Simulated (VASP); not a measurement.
PbSe: G0W0 quasiparticle levels with LDA

PbSe:

```
Pb Se
1.0
     0.00000    3.42320    3.42320
     3.42320    0.00000    3.42320
     3.42320    3.42320    0.00000
Pb Se
1 1
Direct
  0.00000 0.00000 0.00000
  0.25000 0.25000 0.25000
```

```
Program                         : VASP 6.6.1
Task                            : G0W0 quasiparticle levels
Functional                      : LDA
Potentials or basis             : VASP PAW LDA potentials, release 64 (Pb_d_GW, Se_GW)
Cutoff                          : 500 eV
k mesh                          : 2 × 2 × 2
Occupations                     : gaussian, width 0.01 eV
Spin                            : no spin polarisation
Dipole correction               : no
GW scheme                       : G0W0
GW iterations                   : 1
Cutoff of the response function : 80
Frequency points                : 48
Empty bands                     : 60
Further INCAR settings          : ALGO = EVGW0; EDIFF = 1e-08; NBANDS = 71
```

* Band gap on the k mesh, mean-field level: 1.01 eV, direct
* Quasiparticle gap: 2.56 eV
* Least direct quasiparticle gap: 2.56 eV

Mean-field levels at points of the mesh, in eV from the valence-band top:
```csv
k point,band 8,band 9,band 10,band 11,band 12,band 13,band 14,band 15
"(0.00, 0.00, 0.00)",-5.94,-1.07,-1.07,-1.07,2.56,2.56,2.56,4.99
"(0.50, 0.00, 0.00)",-7.41,-1.62,-1.62,-1.54,3.32,3.32,4.06,6.81
"(0.50, 0.50, 0.00)",-7.77,-2.33,-2.33,0.00,1.01,5.30,5.30,6.27
```

Run time: 120 s on 1 thread of Intel Xeon 8259CL, on a shared host, peak memory 0.63 GiB.

Caveat: the k points lie up to 0.79 Å⁻¹ apart; screening cutoff and mesh are small and nothing is extrapolated, so the quasiparticle values aren't converged; spin-orbit coupling is left out, which moves the levels of the heavy elements. A k mesh can miss the band edges.

Refining the calculation:

The output of the VASP run above holds a warning:

```
Automatic setting of frequency mesh for GW failed. Frequency mesh
properly not suitable for determining QP energies. Consider
increasing number of kpoints.
```

The frequency grid, with NOMEGA = 48 and OMEGAMAX left to VASP, is too coarse for a Kohn–Sham gap of 1.01 eV. The warning speaks of k-points, but it appears when OMEGAMAX/NOMEGA is more than about half the Kohn–Sham gap, and a denser frequency grid ends it on the same k mesh.

The run was repeated with these lines in the INCAR, and nothing else changed:

```
NOMEGA = 96
OMEGAMAX = 30
```

The warning no longer appears. A third run, with NOMEGA = 192, tests whether that is enough.

|  | first run | second run | third run |
| --- | --- | --- | --- |
| quasiparticle gap (eV) | 2.56 | 1.64 | 1.63 |

The coarse grid made the gap 0.92 eV wider than the second run's. Refining further moves it by only 0.01 eV, so about 1.63 eV is the value to keep from these settings. The k mesh, the bands and the response cutoff are unchanged, so this says nothing about their convergence.

All runs used VASP 6.6.1, the later ones in a build with local bug fixes that don't change this comparison. The second took 46 s on one core of an Intel Xeon 6975P-C, on a shared host.

Launch command:

```sh
cat potpaw_LDA.64/Pb_d_GW/POTCAR potpaw_LDA.64/Se_GW/POTCAR > POTCAR
cp INCAR.step1 INCAR
mpirun -np 1 vasp_std > vasp.out
cp INCAR.step2 INCAR
mpirun -np 1 vasp_std > vasp.out
cp INCAR.step3 INCAR
mpirun -np 1 vasp_std > vasp.out
```
